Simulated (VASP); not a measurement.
# BAs (F-43m) in VASP: notebook, part 2 of 2

VASP 6.6.1. The steps go on from the part before.

**4. Dielectric tensor, r2SCAN (strain +4.0%)**

File INCAR:

```
PREC = Accurate
ENCUT = 520
EDIFF = 1E-8
ISMEAR = 0
SIGMA = 0.01
LREAL = False
LASPH = True
NELM = 60
ALGO = Normal
ISIF = 2
LWAVE = False
LCHARG = False
METAGGA = R2SCAN
LMIXTAU = True
LCALCEPS = True
```

File KPOINTS:

```
regular mesh
0
Gamma
  8 8 8
```

File POSCAR:

```
BAs
1.0
    0.0000000000      2.4875423082      2.4875423082
    2.4875423082      0.0000000000      2.4875423082
    2.4875423082      2.4875423082      0.0000000000
B As
1 1
Direct
    0.0000000000      0.0000000000      0.0000000000
    0.2500000000      0.2500000000      0.2500000000
```

Potentials or basis: VASP PAW PBE potentials, release 64 (B, As).

On the command line:

```bash
$ cat potpaw_PBE.64/B/POTCAR potpaw_PBE.64/As/POTCAR > POTCAR
$ mpirun -np 1 vasp_std > vasp.out
```

OUTCAR:

```text
PREC = Accurate
   ENCUT = 520
   EDIFF = 1E-8
   ISMEAR = 0
   LREAL = False
   LASPH = True
   NELM = 60
   ISIF = 2
   METAGGA = R2SCAN

 ion  position               nearest neighbor table
   1  0.000  0.000  0.000-   2 2.15   2 2.15   2 2.15   2 2.15
   2  0.250  0.250  0.250-   1 2.15   1 2.15   1 2.15   1 2.15

  LATTYP: Found a face centered cubic cell.
 ALAT       =     4.9750846164

  Lattice vectors:

 A1 = (   0.0000000000,   2.4875423082,   2.4875423082)
 A2 = (   2.4875423082,   0.0000000000,   2.4875423082)
 A3 = (   2.4875423082,   2.4875423082,   0.0000000000)

Analysis of symmetry for initial positions (statically):
=====================================================================
 Subroutine PRICEL returns:
 Original cell was already a primitive cell.

 Routine SETGRP: Setting up the symmetry group for a
 face centered cubic supercell.

 Subroutine GETGRP returns: Found 24 space group operations
 (whereof 24 operations were pure point group operations)
 out of a pool of 48 trial point group operations.

The static configuration has the point symmetry T_d .

Analysis of symmetry for dynamics (positions and initial velocities):
=====================================================================
 Subroutine PRICEL returns:
 Original cell was already a primitive cell.

 Routine SETGRP: Setting up the symmetry group for a
 face centered cubic supercell.

 Subroutine GETGRP returns: Found 24 space group operations
 (whereof 24 operations were pure point group operations)
 out of a pool of 48 trial point group operations.

The dynamic configuration has the point symmetry T_d .

 Subroutine INISYM returns: Found 24 space group operations
 (whereof 24 operations are pure point group operations),
 and found     1 'primitive' translations

----------------------------------------------------------------------------------------

                                     Primitive cell

  volume of cell :      30.7852

  direct lattice vectors                    reciprocal lattice vectors
     0.000000000  2.487542308  2.487542308    -0.201001606  0.201001606  0.201001606
     2.487542308  0.000000000  2.487542308     0.201001606 -0.201001606  0.201001606
     2.487542308  2.487542308  0.000000000     0.201001606  0.201001606 -0.201001606

  length of vectors
     3.517916069  3.517916069  3.517916069     0.348144995  0.348144995  0.348144995

  position of ions in fractional coordinates (direct lattice)
     0.000000000  0.000000000  0.000000000
     0.250000000  0.250000000  0.250000000

  ion indices of the primitive-cell ions
   primitive index   ion index
                 1           1
                 2           2

----------------------------------------------------------------------------------------

 KPOINTS: regular mesh

Automatic generation of k-mesh.
 Grid dimensions read from file:
[... 78 lines left out ...]
   EMIN   =  10.00;   EMAX   =-10.00  energy-range for DOS
   EFERMI =   0.00;   METHOD = LEGACY
   ISMEAR =     0;   SIGMA  =   0.01  broadening in eV -4-tet -1-fermi 0-gaus
   EFERMI_NEDOS =   21; number of points for ismear=-14 and -15
   IALGO  =     38    algorithm
   IMIX   =      4    mixing-type and parameters
     AMIX     =   0.40;   BMIX     =  1.00
     AMIX_MAG =   1.60;   BMIX_MAG =  1.00
  volume/ion in A,a.u.               =      15.39       103.87
  Fermi-wavevector in a.u.,A,eV,Ry     =   1.044699  1.974194 14.849333  1.091395
  Thomas-Fermi vector in A             =   2.179463
   LORBIT       =      0    0 simple, 1 ext, 2 COOP (PROOUT), +10 PAW based schemes
   METAGGA = R2SCAN    functional components
   LHFCALC =     F    Hartree Fock is set to
   AEXX    =    0.0000 exact exchange contribution
   IVDW    =     0    specifies the selected vdW correction
   LEPSILON=     F    determine dielectric tensor
   LRPA    =     F    only Hartree local field effects (RPA)
   LRPA       =     F
 non-spin polarized calculation
 Gauss-broadening in eV      SIGMA  =   0.01
  energy-cutoff  :      520.00
  volume of cell :       30.79
 maximum number of plane-waves:       869
 NGX is ok and might be reduce to    28
   NGX = 13   NGY = 13   NGZ = 13

 number of electron       8.0000001 magnetization

 Free energy of the ion-electron system (eV)
  ---------------------------------------------------
  ext. energy  EPLUGINS =         0.00000000
  ---------------------------------------------------
  free energy    TOTEN  =       -22.10450324 eV

  energy without entropy =      -22.10450324  energy(sigma->0) =      -22.10450324

 E-fermi :   4.7788     XC(G=0): -10.5899

 val. band max:        4.7298400320   @ k =   0.0000   0.0000   0.0000
 cond. band min:   10000.0000000000   @ k =   0.0000   0.0000   0.0000
 fundamental gap:   9995.2701599680
 Fermi energy:         4.7787874817

 k-point     1 :       0.0000    0.0000    0.0000
  band No.  band energies     occupation
      1     -10.3309      2.00000
      2       4.7293      2.00000
      3       4.7295      2.00000
      4       4.7298      2.00000
      5   10000.0000      0.00000
      6   10000.0000      0.00000
      7   10000.0000      0.00000
      8   10000.0000      0.00000
[... 243 lines left out ...]
 k-point    24 :      -0.3750    0.2500    0.1250
  band No.  band energies     occupation
      1      -7.2083      2.00000
      2      -3.2752      2.00000
      3       0.4145      2.00000
      4       1.8951      2.00000
      5   10000.0000      0.00000
      6   10000.0000      0.00000
      7   10000.0000      0.00000
      8   10000.0000      0.00000

 [... further k-points ...]

------------------------ aborting loop because EDIFF is reached ----------------------------------------

            Ionic dipole moment: p[ion]=(     6.21886     6.21886     6.21886 ) |e| Angst

 Total electronic dipole moment: p[elc]=(     0.00445     0.00445     0.01932 ) |e| Angst

 MACROSCOPIC STATIC DIELECTRIC TENSOR (including local field effects)
 ------------------------------------------------------
           9.745852     0.000000    -0.000000
          -0.000000     9.745852     0.000000
           0.000000     0.000000     9.745852
 ------------------------------------------------------

 PIEZOELECTRIC TENSOR (including local field effects) (e Angst)
          XX          YY          ZZ          XY          YZ          ZX
  --------------------------------------------------------------------------------
  x     0.00000     0.00000     0.00000     0.00000    -0.27403    -0.00000
  y     0.00000    -0.00000     0.00000     0.00000     0.00000    -0.27403
  z     0.00000     0.00000     0.00000    -0.27403     0.00000    -0.00000

 PIEZOELECTRIC TENSOR (including local field effects) (C/m^2)
          XX          YY          ZZ          XY          YZ          ZX
  --------------------------------------------------------------------------------
  x     0.00000     0.00000     0.00000     0.00000    -0.14262    -0.00000
  y     0.00000    -0.00000     0.00000     0.00000     0.00000    -0.14262
  z     0.00000     0.00000     0.00000    -0.14262     0.00000    -0.00000

 BORN EFFECTIVE CHARGES (including local field effects) (in |e|, cummulative output)
 ---------------------------------------------------------------------------------
 ion    1
    1    -0.03383     0.00000    -0.00000
    2     0.00000    -0.03383    -0.00000
    3    -0.00000     0.00000    -0.03383
 ion    2
    1     0.03383    -0.00000    -0.00000
    2     0.00000     0.03383     0.00000
    3    -0.00000    -0.00000     0.03383

  FORCE on cell =-STRESS in cart. coord.  units (eV):
  Direction    XX          YY          ZZ          XY          YZ          ZX
  --------------------------------------------------------------------------------------
  -------------------------------------------------------------------------------------
  Total       -2.4889476     -2.4889476     -2.4889476      0.0000000      0.0000000     -0.0000000
  in kB     -129.5343407   -129.5343407   -129.5343407      0.0000000      0.0000000     -0.0000000
  external PRESSURE =    -129.5343407 kB  Pullay stress =       0.0000000 kB

 VOLUME and BASIS-vectors are now :
 -----------------------------------------------------------------------------
  energy-cutoff  :      520.00
  volume of cell :       30.79
      direct lattice vectors                 reciprocal lattice vectors
     0.000000000  2.487542308  2.487542308    -0.201001606  0.201001606  0.201001606
     2.487542308  0.000000000  2.487542308     0.201001606 -0.201001606  0.201001606
     2.487542308  2.487542308  0.000000000     0.201001606  0.201001606 -0.201001606

 POSITION                                       TOTAL-FORCE (eV/Angst)
 -----------------------------------------------------------------------------------
      0.00000      0.00000      0.00000         0.000000      0.000000      0.000000
      1.24377      1.24377      1.24377        -0.000000     -0.000000     -0.000000
 -----------------------------------------------------------------------------------
    total drift:                                0.000000      0.000000      0.000000

  FREE ENERGIE OF THE ION-ELECTRON SYSTEM (eV)
  ---------------------------------------------------
  free  energy   TOTEN  =       -22.1045032350 eV

  energy  without entropy=      -22.1045032350  energy(sigma->0) =      -22.10450324
```

stdout:

```text
POSCAR found type information on POSCAR B As
 POSCAR found :  2 types and       2 ions
 scaLAPACK will be used
 -----------------------------------------------------------------------------
|                                                                             |
[... 110 lines left out ...]
 p_tot=(  0.622E+01  0.624E+01  0.622E+01 )
dp_tot=(  0.149E-04  0.148E-01  0.149E-04 )  diag[e(oo)]=(    ---    9.72300    ---   )
 p_tot=(  0.622E+01  0.624E+01  0.622E+01 )
dp_tot=(  0.150E-04  0.149E-01  0.150E-04 )  diag[e(oo)]=(    ---    9.74881    ---   )
 p_tot=(  0.622E+01  0.624E+01  0.622E+01 )
dp_tot=(  0.151E-04  0.149E-01  0.150E-04 )  diag[e(oo)]=(    ---    9.75346    ---   )
 p_tot=(  0.622E+01  0.624E+01  0.622E+01 )
dp_tot=(  0.151E-04  0.149E-01  0.151E-04 )  diag
```

It took 19 min on 1 thread of Intel Xeon 6975P-C (Granite Rapids), shared host; peak memory 0.32 GiB.

Results:

| Property | Result |
| --- | --- |
| Band gap on the k mesh | 1.49 eV (least direct gap 3.32 eV) |
| Electronic dielectric tensor (diagonal) | 9.75 |
| Born charges (mean of the diagonal) | B -0.03; As +0.03 e |

Electronic dielectric tensor:
```
9.75 0.00 0.00
0.00 9.75 0.00
0.00 0.00 9.75
```

Born effective charge tensors (e):
atom 1, B
```
-0.03  0.00  0.00
 0.00 -0.03  0.00
 0.00  0.00 -0.03
```
atom 2, As
```
0.03 0.00 0.00
0.00 0.03 0.00
0.00 0.00 0.03
```

Dipole moments of the cell (e·Å, modulo the quantum; the electronic one includes what the last applied field induces): ionic 6.219, 6.219, 6.219; electronic 0.004, 0.004, 0.019

Caveat: the cell differs from its parent crystal (strain +4.0%); the PAW data sets were made with another functional, which shifts forces and pressure a little.

**5. The runs side by side**

```csv
cell,gap on the mesh (eV)
"a = 3.450 Å, angles 60.0°, 2 atoms",1.44
"a = 3.484 Å, angles 60.0°, 2 atoms",1.47
"a = 3.518 Å, angles 60.0°, 2 atoms",1.49
```

Alike in all rows: task dielectric tensor; level r2SCAN; potentials or basis VASP PAW PBE potentials, release 64 (B, As); no spin polarisation; k mesh 8 × 8 × 8; cutoff (eV) 520; smearing gaussian 0.01 eV.

Caveats: the PAW data sets were made with another functional, which shifts forces and pressure a little.

Total energies depend on the potentials used, so only differences within one code and one set of settings carry meaning.

Where the log of VASP gives a gap of about 10000 eV, its empty bands hold a placeholder energy. The results here don't use that gap.

Follow-up:

There is a warning in the output of one of the VASP runs behind these results (BAs, r2SCAN, 8×8×8 mesh):

```
One or more components of EFIELD_PEAD are too large for comfort. In
all probability, you are too near to the onset of Zener tunneling.
Possible SOLUTIONS:
) Choose a smaller electric field.
) Use a less dense grid of k-points.
```

The finite field is too strong for this gap and k mesh. Near the onset of Zener tunnelling the polarised state is no longer stable, and the response needn't be linear. A weaker field also needs a tight EDIFF, as the signal shrinks with it.

The run was repeated with this line in the INCAR, and nothing else changed:

```
EFIELD_PEAD = 0.002 0.002 0.002
```

The warning no longer appears.

|  | first run | second run |
| --- | --- | --- |
| electronic dielectric constant, mean of the diagonal | 9.75 | 9.66 |
| largest Born charge in size, mean of the diagonal (e) | 0.03 | 0.05 |

Here the changes are small in absolute terms, which could only be known by checking.

Both runs used VASP 6.6.1, the later one in a build with local bug fixes. The second took 8.5 min on one core of an Intel Xeon 6975P-C, on a shared host.
